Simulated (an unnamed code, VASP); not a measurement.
# Cross-check of WSeS between VASP and the unnamed code

One calculation is typed for both programs; each brings its own data sets. How far apart do they land? The cell is taken from a series of runs on this material, whose earlier steps may have relaxed, scaled, displaced or heated it; both programs get it as it stands.

Calculated with the unnamed code; plane waves, with VASP 6.6.1 beside it; PBEsol.

### Step 1. Set-up

The cell holds 3 atoms: 1 W, 1 S and 1 Se. Its edges and angles: a = 3.367 Å, b = 3.367 Å, c = 30.400 Å, α = 90.0°, β = 90.0°, γ = 120.0°. Vacuum lies along c.

### Step 2. VASP: zone-centre phonons, PBEsol

Second derivatives magnify differences that forces hide, and they need a tight electronic threshold.

Lines of VASP's logs that name or quote its potential files are left out.

INCAR reads:

```
SYSTEM = WSeS
PREC = Accurate
ENCUT = 600
EDIFF = 1E-08
NELM = 120
ISMEAR = 0
SIGMA = 0.01
LREAL = .FALSE.
ALGO = Normal
GGA = PS
NBANDS = 15
LASPH = .TRUE.
LORBIT = 11
LWAVE = .FALSE.
LCHARG = .FALSE.
ISIF = 2
LDIPOL = .TRUE.
IDIPOL = 3
DIPOL = 0.5 0.5 0.328
LVHAR = .TRUE.
IBRION = 8
GGA_COMPAT = .FALSE.
EFERMI = MIDGAP
NELMDL = -8
KPAR = 2
```

POSCAR reads:

```
WSeS
1.0
    3.3673460294      0.0000000000      0.0000000000
   -1.6836730147      2.9162072048      0.0000000000
    0.0000000000      0.0000000000     30.4000000000
W S Se
1 1 1
Direct
    0.3333333333      0.6666666667      0.3297353575
    0.6666666666      0.3333333334      0.3783364413
    0.6666666666      0.3333333334      0.2754808326
```

KPOINTS reads:

```
Automatic mesh
0
Gamma
12 12 1
0 0 0
```

PAW data sets: W, S and Se (PBE family, release 64).

Run with:

```bash
$ mpirun -np 2 vasp_std
```

Numbers of over 12 decimals in the logs are rounded to 6 here.

Output:

```text
[banner, memory and clock lines left out]
running    2 mpi-ranks, on    1 nodes
 distrk:  each k-point on    1 cores,    2 groups
 distr:  one band on    1 cores,    1 groups

 POSCAR found type information on POSCAR W S Se
 POSCAR found :  3 types and       3 ions
|                                                                             |
|               ----> ADVICE to this user running VASP <----                  |
|                                                                             |
|     You enforced a specific xc type in the INCAR file but a different       |
|     [... a line on the potential file left out ...]
|     I HOPE YOU KNOW WHAT YOU ARE DOING!                                     |
|                                                                             |

 LDA part: xc-table for (Slater+PW92), standard interpolation
 POSCAR, INCAR and KPOINTS ok, starting setup
 FFT: planning ... GRIDC
 FFT: planning ... GRID_SOFT
 FFT: planning ... GRID
 WAVECAR not read
 entering main loop
       N       E                     dE             d eps       ncg     rms          rms(c)
DAV:   1     0.138842563311E+03    0.13884E+03   -0.57622E+03   570   0.921E+02
DAV:   2    -0.574516451604E+01   -0.14459E+03   -0.13424E+03   928   0.158E+02
DAV:   3    -0.249852577781E+02   -0.19240E+02   -0.19101E+02   822   0.726E+01
DAV:   4    -0.254117040756E+02   -0.42645E+00   -0.42384E+00   761   0.136E+01
DAV:   5    -0.254211308466E+02   -0.94268E-02   -0.94222E-02   738   0.192E+00
DAV:   6    -0.254214983893E+02   -0.36754E-03   -0.36750E-03   805   0.395E-01
DAV:   7    -0.254215149362E+02   -0.16547E-04   -0.16547E-04   795   0.786E-02
DAV:   8    -0.254215158694E+02   -0.93318E-06   -0.93305E-06   830   0.181E-02    0.230E+01
DAV:   9    -0.242721429504E+02    0.11494E+01   -0.34151E+00   897   0.133E+01    0.926E+00
DAV:  10    -0.241383973757E+02    0.13375E+00   -0.10227E+00   745   0.831E+00    0.546E+00
DAV:  11    -0.240576474624E+02    0.80750E-01   -0.15120E-01   759   0.333E+00    0.699E-01
DAV:  12    -0.240565516859E+02    0.10958E-02   -0.25342E-02   801   0.108E+00    0.219E-01
DAV:  13    -0.240556629642E+02    0.88872E-03   -0.28990E-03   801   0.408E-01    0.190E-01
DAV:  14    -0.240555130919E+02    0.14987E-03   -0.38983E-04   801   0.143E-01    0.726E-02
[...]
DAV:  24    -0.240558412716E+02   -0.35278E-05   -0.72889E-08   759   0.912E-04    0.423E-04
DAV:  25    -0.240558433574E+02   -0.20858E-05   -0.38469E-08   691   0.596E-04    0.352E-04
DAV:  26    -0.240558444588E+02   -0.11014E-05   -0.13156E-08   693   0.382E-04    0.180E-04
DAV:  27    -0.240558449860E+02   -0.52719E-06   -0.29768E-09   674   0.200E-04    0.577E-05
DAV:  28    -0.240558454622E+02   -0.47619E-06   -0.63751E-09   648   0.208E-04    0.959E-05
DAV:  29    -0.240558455356E+02   -0.73381E-07    0.34276E-10   677   0.834E-05    0.834E-05
DAV:  30    -0.240558455881E+02   -0.52580E-07    0.50111E-10   572   0.590E-05    0.164E-05
DAV:  31    -0.240558455967E+02   -0.85683E-08    0.73558E-10   621   0.283E-05
   1 F= -.24055846E+02 E0= -.24055846E+02  d E =0.000000E+00
 Linear response reoptimize wavefunctions to high precision
DAV:   1    -0.240558455992E+02   -0.24440E-08    0.78331E-10   607   0.142E-05
DAV:   2    -0.240558455992E+02   -0.39108E-10    0.78590E-10   642   0.635E-06
 Linear response DOF=           6
 Linear response progress:
  Degree of freedom:   1/  6
       N       E                     dE             d eps       ncg     rms          rms(c)
RMM:   1    -0.115197426266E+00   -0.11520E+00   -0.10415E-01  4024   0.175E+00
RMM:   2    -0.110674371346E+00    0.45231E-02   -0.32161E-03  3441   0.350E-01    0.172E-01
RMM:   3    -0.110185100311E+00    0.48927E-03   -0.28541E-04  3494   0.915E-02    0.103E-01
RMM:   4    -0.110048684472E+00    0.13642E-03   -0.34316E-04  3463   0.110E-01    0.129E-02
RMM:   5    -0.110082229858E+00   -0.33545E-04   -0.58498E-06  3847   0.150E-02    0.380E-03
RMM:   6    -0.110091709537E+00   -0.94797E-05   -0.29511E-07  3931   0.333E-03    0.608E-04
[...]
RMM:   3    -0.140412349418E+00    0.37897E-02   -0.97037E-03   950   0.356E-01    0.125E-01
RMM:   4    -0.139966424438E+00    0.44592E-03   -0.61091E-04   930   0.124E-01    0.712E-02
RMM:   5    -0.140008091182E+00   -0.41667E-04   -0.34043E-04   952   0.907E-02    0.364E-02
RMM:   6    -0.140106938041E+00   -0.98847E-04   -0.27389E-05  1004   0.252E-02    0.212E-02
RMM:   7    -0.140225375419E+00   -0.11844E-03   -0.83821E-06   963   0.152E-02    0.569E-03
RMM:   8    -0.140220167766E+00    0.52077E-05   -0.30870E-07   982   0.303E-03    0.313E-03
RMM:   9    -0.140270081889E+00   -0.49914E-04   -0.31744E-06  1008   0.655E-03    0.800E-04
RMM:  10    -0.140278414066E+00   -0.83322E-05   -0.25993E-07   979   0.173E-03    0.570E-04
RMM:  11    -0.140294408999E+00   -0.15995E-04   -0.85464E-07  1047   0.230E-03    0.305E-04
RMM:  12    -0.140295641333E+00   -0.12323E-05    0.91960E-08  1055   0.732E-04    0.187E-04
RMM:  13    -0.140299047713E+00   -0.34064E-05   -0.55498E-08  1098   0.105E-03    0.111E-04
RMM:  14    -0.140298970328E+00    0.77385E-07   -0.16614E-07  1086   0.338E-04    0.103E-04
RMM:  15    -0.140298481730E+00    0.48860E-06   -0.10643E-07  1119   0.362E-04    0.620E-05
[...]
RMM:   8    -0.960082250392E-01    0.14430E-05    0.35716E-07  4047   0.353E-04    0.119E-04
RMM:   9    -0.960075205072E-01    0.70453E-06   -0.79946E-08  4029   0.121E-04    0.671E-05
RMM:  10    -0.960075791984E-01   -0.58691E-07   -0.57487E-08  4128   0.599E-05    0.862E-06
RMM:  11    -0.960076243567E-01   -0.45158E-07   -0.41953E-08  4146   0.426E-05    0.642E-06
RMM:  12    -0.960076271413E-01   -0.27846E-08    0.49212E-08  3994   0.387E-05    0.175E-06
 first order change of Fermi-energy   0.14613E-03
 force on displaced ion       2 direction 1 :  -9.232  -0.000   0.000
 Linear response progress:
  Degree of freedom:   4/  6
       N       E                     dE             d eps       ncg     rms          rms(c)
RMM:   1    -0.177073993273E+00   -0.17707E+00   -0.96977E-02  1555   0.234E+00
RMM:   2    -0.145232548785E+00    0.31841E-01   -0.98143E-03   956   0.695E-01    0.342E-01
RMM:   3    -0.140993308820E+00    0.42392E-02   -0.11802E-02  1000   0.399E-01    0.264E-01
RMM:   4    -0.140547226965E+00    0.44608E-03   -0.81213E-04   924   0.135E-01    0.141E-01
RMM:   5    -0.140713459783E+00   -0.16623E-03   -0.21051E-04   984   0.710E-02    0.485E-02
RMM:   6    -0.140823276857E+00   -0.10982E-03   -0.27583E-05  1002   0.238E-02    0.130E-02
RMM:   7    -0.140923708232E+00   -0.10043E-03   -0.33185E-06   966   0.898E-03    0.519E-03
RMM:   8    -0.141013866273E+00   -0.90158E-04   -0.21236E-06   997   0.632E-03    0.235E-03
RMM:   9    -0.141073409452E+00   -0.59543E-04   -0.18777E-06   970   0.470E-03    0.108E-03
RMM:  10    -0.141120674525E+00   -0.47265E-04   -0.97612E-07  1002   0.307E-03    0.543E-04
RMM:  11    -0.141138599462E+00   -0.17925E-04   -0.72309E-07  1041   0.200E-03    0.301E-04
RMM:  12    -0.141143109090E+00   -0.45096E-05   -0.39842E-07  1061   0.139E-03    0.138E-04
RMM:  13    -0.141147725092E+00   -0.46160E-05   -0.43242E-07  1079   0.775E-04    0.816E-05
RMM:  14    -0.141146642029E+00    0.10831E-05   -0.82320E-07  1093   0.531E-04    0.494E-05
[...]
RMM:  19    -0.141143429961E+00    0.14072E-06    0.13953E-08  1014   0.395E-05    0.174E-06
RMM:  20    -0.141143409026E+00    0.20935E-07    0.28859E-08   982   0.320E-05    0.994E-07
RMM:  21    -0.141143441622E+00   -0.32596E-07   -0.46253E-08   981   0.308E-05    0.903E-07
RMM:  22    -0.141143464871E+00   -0.23250E-07   -0.57374E-09   921   0.292E-05    0.687E-07
RMM:  23    -0.141143499175E+00   -0.34304E-07   -0.19890E-08   926   0.292E-05    0.438E-07
RMM:  24    -0.141143539052E+00   -0.39877E-07   -0.15450E-08   967   0.291E-05    0.377E-07
RMM:  25    -0.141143561327E+00   -0.22275E-07   -0.24396E-08   908   0.289E-05    0.195E-07
RMM:  26    -0.141143565914E+00   -0.45863E-08   -0.20927E-08   880   0.288E-05    0.850E-08
 first order change of Fermi-energy  -0.37156E+00
 force on displaced ion       2 direction 3 :  -0.000  -0.000 -18.017
 Linear response progress:
  Degree of freedom:   5/  6
       N       E                     dE             d eps       ncg     rms          rms(c)
RMM:   1    -0.722468060238E-01   -0.72247E-01    0.46105E-02  5322   0.151E+00
RMM:   2    -0.714329637935E-01    0.81384E-03   -0.19444E-03  3573   0.303E-01    0.970E-02
RMM:   3    -0.715077001820E-01   -0.74736E-04   -0.83197E-05  3634   0.510E-02    0.578E-02
RMM:   4    -0.716415140031E-01   -0.13381E-03   -0.32852E-05  3748   0.330E-02    0.758E-03
RMM:   5    -0.716077929239E-01    0.33721E-04   -0.13035E-06  3809   0.675E-03    0.223E-03
RMM:   6    -0.715969987901E-01    0.10794E-04   -0.12585E-07  4005   0.196E-03    0.614E-04
RMM:   7    -0.715999990885E-01   -0.30003E-05   -0.52128E-10  3810   0.743E-04    0.143E-04
RMM:   8    -0.715995590974E-01    0.43999E-06    0.95992E-08  4077   0.180E-04    0.365E-05
RMM:   9    -0.715993323675E-01    0.22673E-06    0.34791E-08  4065   0.625E-05    0.153E-05
RMM:  10    -0.715992139724E-01    0.11840E-06   -0.94992E-09  4028   0.436E-05    0.374E-06
RMM:  11    -0.715992222489E-01   -0.82764E-08   -0.44683E-08  4162   0.309E-05    0.267E-06
 first order change of Fermi-energy   0.13261E-03
 force on displaced ion       3 direction 1 :  -8.403  -0.000  -0.000
 Linear response progress:
  Degree of freedom:   6/  6
       N       E                     dE             d eps       ncg     rms          rms(c)
RMM:   1    -0.134764952690E+00   -0.13476E+00    0.10127E-01  1573   0.189E+00
RMM:   2    -0.121946891419E+00    0.12818E-01   -0.88676E-03   976   0.634E-01    0.291E-01
RMM:   3    -0.118058443821E+00    0.38884E-02   -0.11474E-02  1003   0.368E-01    0.200E-01
RMM:   4    -0.117534044214E+00    0.52440E-03   -0.57929E-04   943   0.122E-01    0.137E-01
RMM:   5    -0.117686008277E+00   -0.15196E-03   -0.44700E-04   984   0.930E-02    0.351E-02
RMM:   6    -0.117739994112E+00   -0.53986E-04   -0.45107E-05   973   0.329E-02    0.212E-02
RMM:   7    -0.117881000109E+00   -0.14101E-03   -0.92692E-06   947   0.167E-02    0.496E-03
RMM:   8    -0.117898078145E+00   -0.17078E-04   -0.56028E-07   982   0.382E-03    0.288E-03
RMM:   9    -0.117971362310E+00   -0.73284E-04   -0.21977E-06   981   0.529E-03    0.129E-03
RMM:  10    -0.118025236637E+00   -0.53874E-04   -0.13285E-06  1012   0.359E-03    0.620E-04
RMM:  11    -0.118050284946E+00   -0.25048E-04   -0.57586E-07  1077   0.230E-03    0.349E-04
RMM:  12    -0.118059533374E+00   -0.92484E-05   -0.73006E-07  1076   0.170E-03    0.276E-04
RMM:  13    -0.118061455508E+00   -0.19221E-05   -0.46935E-07  1103   0.812E-04    0.102E-04
RMM:  14    -0.118060943013E+00    0.51249E-06    0.10899E-07  1097   0.518E-04    0.567E-05
[...]
RMM:  19    -0.118056914479E+00    0.19177E-06    0.23584E-08  1025   0.318E-05    0.234E-06
RMM:  20    -0.118056927466E+00   -0.12987E-07    0.12545E-08  1012   0.239E-05    0.122E-06
RMM:  21    -0.118056989196E+00   -0.61730E-07    0.10381E-08   969   0.225E-05    0.119E-06
RMM:  22    -0.118057042848E+00   -0.53652E-07    0.20087E-09   984   0.207E-05    0.771E-07
RMM:  23    -0.118057095696E+00   -0.52847E-07   -0.10762E-09   928   0.200E-05    0.464E-07
RMM:  24    -0.118057106518E+00   -0.10822E-07    0.82825E-09   900   0.194E-05    0.276E-07
RMM:  25    -0.118057122505E+00   -0.15987E-07    0.96801E-10   891   0.193E-05    0.137E-07
RMM:  26    -0.118057125961E+00   -0.34552E-08    0.68045E-09   823   0.191E-05    0.849E-08
 first order change of Fermi-energy  -0.11251E+01
 force on displaced ion       3 direction 3 :  -0.000   0.000 -17.666
 Linear response finished
```

Parts of OUTCAR (step 2):

```text
ion  position               nearest neighbor table
   1  0.333  0.667  0.330-   2 2.44   2 2.44   2 2.44   3 2.55   3 2.55   3 2.55
   2  0.667  0.333  0.378-   1 2.44   1 2.44   1 2.44
   3  0.667  0.333  0.275-   1 2.55   1 2.55   1 2.55

  LATTYP: Found a hexagonal cell.
 ALAT       =     3.3673460294
 C/A-ratio  =     9.0278812259

 Subroutine GETGRP returns: Found  6 space group operations
 (whereof  6 operations were pure point group operations)

The static configuration has the point symmetry C_3v.

 Found     19 irreducible k-points:

   k-points           NKPTS =     19   k-points in BZ     NKDIM =     19   number of bands    NBANDS=     15

   dimension x,y,z NGX =    28 NGY =   28 NGZ =  250
   dimension x,y,z NGXF=    56 NGYF=   56 NGZF=  500

   ENCUT  =  600.0 eV  44.10 Ry    6.64 a.u.   6.73  6.73 60.72*2*pi/ulx,y,z

   NELECT =      18.0000    total number of electrons

 k-points in reciprocal lattice and weights: Automatic mesh
   0.00000000  0.00000000  0.00000000       0.007
   0.08333333  0.00000000  0.00000000       0.042
   0.16666667  0.00000000  0.00000000       0.042
   0.25000000  0.00000000  0.00000000       0.042
   0.33333333  0.00000000  0.00000000       0.042
   0.41666667  0.00000000  0.00000000       0.042
   0.50000000  0.00000000  0.00000000       0.021
   0.08333333  0.08333333  0.00000000       0.042
   0.16666667  0.08333333  0.00000000       0.083
[...]
0.33333333  0.25000000  0.00000000       0.083
   0.33333333  0.33333333  0.00000000       0.014

 dipolmoment           0.000000      0.000000      0.034901 electrons x Angstroem

 average (electrostatic) potential at core
       1 -49.0514       2 -94.9075       3 -61.5320

  Total       -4.3961905     -4.3961905     -0.1221258      0.0000000      0.0000000      0.0000000
  in kB      -23.5943154    -23.5943154     -0.6554480      0.0000000      0.0000000      0.0000000
  external PRESSURE =     -15.9480263 kB  Pullay stress =       0.0000000 kB

  energy-cutoff  :      600.00
  volume of cell :      298.52
      direct lattice vectors                 reciprocal lattice vectors
     3.367346029  0.000000000  0.000000000     0.296969777  0.171455581  0.000000000
    -1.683673015  2.916207205  0.000000000     0.000000000  0.342911162  0.000000000
     0.000000000  0.000000000 30.400000000     0.000000000  0.000000000  0.032894737

 POSITION                                       TOTAL-FORCE (eV/Angst)
 -----------------------------------------------------------------------------------
     -0.00000      1.94414     10.02395         0.000000      0.000000      0.008360
      1.68367      0.97207     11.50143        -0.000000      0.000000     -0.041745
      1.68367      0.97207      8.37462         0.000000     -0.000000      0.033385
 -----------------------------------------------------------------------------------
    total drift:                                0.000000     -0.000000     -0.000045

 Eigenvectors and eigenvalues of the dynamical matrix
 ----------------------------------------------------

   1 f  =   12.482643 THz    78.430758 2PiTHz  416.376145 cm-1    51.624039 meV
             X         Y         Z           dx          dy          dz
     -0.000000  1.944138 10.023955     0.000000    0.000000   -0.370434
      1.683673  0.972069 11.501428    -0.000000   -0.000000    0.926114
      1.683673  0.972069  8.374617    -0.000000   -0.000000    0.071351

   2 f  =    9.297756 THz    58.419521 2PiTHz  310.139743 cm-1    38.452410 meV
             X         Y         Z           dx          dy          dz
     -0.000000  1.944138 10.023955    -0.000002    0.462538    0.000000
      1.683673  0.972069 11.501428     0.000004   -0.874042   -0.000000
      1.683673  0.972069  8.374617     0.000001   -0.148693   -0.000000

   3 f  =    9.297756 THz    58.419521 2PiTHz  310.139743 cm-1    38.452410 meV
             X         Y         Z           dx          dy          dz
     -0.000000  1.944138 10.023955    -0.462538   -0.000002    0.000000
      1.683673  0.972069 11.501428     0.874042    0.000004   -0.000000
      1.683673  0.972069  8.374617     0.148693    0.000001    0.000000

   4 f  =    8.330710 THz    52.343393 2PiTHz  277.882565 cm-1    34.453032 meV
             X         Y         Z           dx          dy          dz
     -0.000000  1.944138 10.023955    -0.000000   -0.000000    0.409707
      1.683673  0.972069 11.501428     0.000000    0.000000    0.231850
      1.683673  0.972069  8.374617    -0.000000   -0.000000   -0.882262

   5 f  =    5.825486 THz    36.602608 2PiTHz  194.317297 cm-1    24.092263 meV
             X         Y         Z           dx          dy          dz
     -0.000000  1.944138 10.023955    -0.000027    0.403252    0.000000
      1.683673  0.972069 11.501428    -0.000024    0.356756    0.000000
      1.683673  0.972069  8.374617     0.000057   -0.842682    0.000000

   6 f  =    5.825486 THz    36.602608 2PiTHz  194.317297 cm-1    24.092263 meV
             X         Y         Z           dx          dy          dz
     -0.000000  1.944138 10.023955    -0.403252   -0.000027   -0.000000
      1.683673  0.972069 11.501428    -0.356756   -0.000024   -0.000000
      1.683673  0.972069  8.374617     0.842682    0.000057   -0.000000

   7 f/i=    0.000492 THz     0.003093 2PiTHz    0.016422 cm-1     0.002036 meV
             X         Y         Z           dx          dy          dz
     -0.000000  1.944138 10.023955    -0.717586    0.329420    0.000000
      1.683673  0.972069 11.501428    -0.299736    0.137599    0.000000
      1.683673  0.972069  8.374617    -0.470285    0.215893    0.000000

   8 f/i=    0.000492 THz     0.003093 2PiTHz    0.016422 cm-1     0.002036 meV
             X         Y         Z           dx          dy          dz
     -0.000000  1.944138 10.023955     0.329420    0.717586   -0.000000
      1.683673  0.972069 11.501428     0.137599    0.299736   -0.000000
      1.683673  0.972069  8.374617     0.215893    0.470285   -0.000000

   9 f/i=    0.782575 THz     4.917062 2PiTHz   26.103883 cm-1     3.236468 meV
             X         Y         Z           dx          dy          dz
     -0.000000  1.944138 10.023955     0.000000    0.000000    0.833618
      1.683673  0.972069 11.501428     0.000000    0.000000    0.297587
      1.683673  0.972069  8.374617     0.000000    0.000000    0.465321

 ELASTIC MODULI CONTR FROM IONIC RELAXATION (kBar)
 Direction    XX          YY          ZZ          XY          YZ          ZX
 --------------------------------------------------------------------------------
 XX         -70.6799    -52.6711   -173.9514     -0.0000      1.7818      0.0000
 YY         -52.6711    -70.6799   -173.9514      0.0000     -1.7818      0.0000
 ZZ        -173.9514   -173.9514   -491.7656      0.0000      0.0000      0.0000
 XY          -0.0000      0.0000      0.0000     -9.0044      0.0000      1.3854
 YZ           1.7818     -1.7818      0.0000      0.0000   -235.2088      0.0000
 ZX           0.0000      0.0000      0.0000      1.3854      0.0000   -200.9902
 --------------------------------------------------------------------------------

 vacuum level on the upper side and lower side of the slab         2.395         1.751
```

This run has no spin polarisation, so a moment on W, if there is one, isn't seen. The gap is read on the k-mesh alone, so it is an upper bound where the band edges lie off the mesh. Energies printed during the response cycles are not total energies of the cell. The PAW data sets were made with PBE, which is usual practice but a small mismatch for other functionals. The data set W keeps the semicore shell frozen, which is cheaper and a little less accurate.

### Rerun: the dipole correction in a response run

The input of VASP's phonon run in step 2 combines linear response (IBRION = 8) with the dipole correction (LDIPOL). VASP doesn't warn of that, but in this version the combination can spoil the modes that move atoms along the normal. The modes show it: a free slab can be moved in any direction at no cost, so three of them must be zero, yet only two lie within 10 cm⁻¹ of zero.

The rerun leaves the dipole correction out. Changes to INCAR:

```diff
-LDIPOL = .TRUE.
-IDIPOL = 3
-DIPOL = 0.5 0.5 0.328
-LVHAR = .TRUE.
-KPAR = 2
+KPAR = 8
```

KPAR shares the k points among the ranks. The runs side by side:

| run | LDIPOL |
| --- | --- |
| first run | on |
| rerun | off |
| finite displacements | on |

The modes in cm⁻¹, with imaginary ones negative and each column sorted, so that a row need not be the same vibration throughout:

| no. | first run | rerun | finite displacements |
| --- | --- | --- | --- |
| 1 | -26.1 | 0.0 | 0.0 |
| 2 | 0.0 | 0.0 | 0.0 |
| 3 | 0.0 | 0.0 | 0.0 |
| 4 | 194.3 | 194.3 | 194.3 |
| 5 | 194.3 | 194.3 | 194.3 |
| 6 | 277.9 | 275.3 | 275.3 |
| 7 | 310.1 | 310.2 | 310.2 |
| 8 | 310.1 | 310.2 | 310.2 |
| 9 | 416.4 | 399.7 | 399.7 |

Finite displacements (IBRION = 6) are an independent check, and do work with the dipole correction. Row by row, the rerun and that check differ by at most 0.1 cm⁻¹. The first run was on 2 MPI ranks of Intel Xeon 6975P-C (Granite Rapids), shared host. The new runs used another build of VASP 6.6.1, on 8 MPI ranks of AMD EPYC (Zen 5) in a virtual machine, shared host.

Row by row, the first run and the rerun differ most at no. 1 (-26.1 against 0.0 cm⁻¹) and no. 9 (416.4 against 399.7 cm⁻¹). These values supersede the first ones. Other numbers and conclusions above still rest on the first settings, and may be off too.

[end of part 1 of 2]

[Lines on the potential files, build, host, timing and source positions are cut from VASP's logs without a mark.]

[Logs are printed without paths, hosts, clocks, repeated set-up lines and the standing remarks that a program may print on its own settings, such as how far it seeks lower states.]

[Hosts, paths, dates, database ids (printed as entryN), source tags and the programs' standing remarks are cut or masked in the printed files.]

[VASP runs that did not converge can be left out without a line of their own.]
